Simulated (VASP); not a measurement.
Set up this calculation in VASP 6.6.1, as the native input.

```
Task                   : single point
Functional             : LDA
Potentials or basis    : VASP PAW LDA potentials, release 64 (Mg_sv, O)
Cutoff                 : 600 eV
k mesh                 : 8 × 8 × 8
Occupations            : gaussian, width 0.1 eV
Spin                   : no spin polarisation
Dipole correction      : no
Further INCAR settings : ALGO = Normal; EDIFF = 1e-06; NBANDS = 15
```

The structure of MgO (vib) lies in POSCAR:

```
MgO
1.0
    0.0000000000      2.1245000000      2.1245000000
    2.1245000000      0.0000000000      2.1245000000
    2.1245000000      2.1245000000      0.0000000000
Mg O
1 1
Direct
    0.0000000000      0.0000000000      0.0000000000
    0.5000000000      0.5000000000      0.5000000000
```

These files were run (other wordings do the same):

INCAR

```
SYSTEM = MgO
PREC     = Accurate       ! precision mode
ENCUT    = 600            ! plane-wave cutoff, eV
EDIFF    = 1E-6           ! SCF threshold, eV
ISMEAR   = 0              ! smearing method
SIGMA    = 0.1            ! smearing width, eV
LREAL    = .FALSE.        ! projectors in reciprocal space
LASPH    = .TRUE.         ! aspherical terms in the spheres
NELM     = 120            ! most SCF steps
ALGO     = Normal         ! electronic algorithm
ISIF     = 2              ! what is computed and relaxed
LWAVE    = .FALSE.        ! write WAVECAR
LCHARG   = .FALSE.        ! write CHGCAR
NBANDS   = 15             ! bands
GGA_COMPAT= .FALSE.
```

KPOINTS

```
regular mesh
0
G
  8 8 8
  0 0 0
```

Potentials or basis: VASP PAW LDA potentials, release 64 (Mg_sv, O).

Run with:

```sh
$ cat potpaw_LDA.64/Mg_sv/POTCAR potpaw_LDA.64/O/POTCAR > POTCAR
$ mpirun -np 1 vasp_std > vasp.out
```

It gave:

- Pressure: -9.5 GPa
- Band gap on the k mesh: 4.43 eV, direct

Caveat: the cutoff is under 1.25 times the usual one of these potentials, so pressure, stress and relaxed cells hold a basis-set (Pulay) error.

Wall time 5.2 s on 1 thread of AMD EPYC 9R45 96-Core Processor (Zen 5), with other jobs on the host, peak memory 0.09 GiB.

Follow-up:

A setting needs another look in the VASP run above. ENCUT = 600 eV leaves little margin over the default cutoff (ENMAX) of the Mg_sv potential. An incomplete basis shows most in the stress, where it acts as a false pressure (Pulay stress), and so also in a relaxed cell. The usual choice for stresses is about 1.3 times the largest ENMAX.

So the calculation was run again with this line in the INCAR, and nothing else changed:

```
ENCUT = 650
```

|  | first run | second run |
| --- | --- | --- |
| pressure (GPa) | -9.49 | -9.85 |
| gap on the k mesh (eV) | 4.43 | 4.43 |

With the change the pressure falls by 0.36 GPa. As far as this setting goes, the second run's values are the better ones. The other settings and the input cell are as before, and weren't tested.

Both runs used VASP 6.6.1, the later one in a build with local bug fixes that don't change this comparison. The second took 4.7 s on one core of an Intel Xeon 6975P-C, on a shared host.
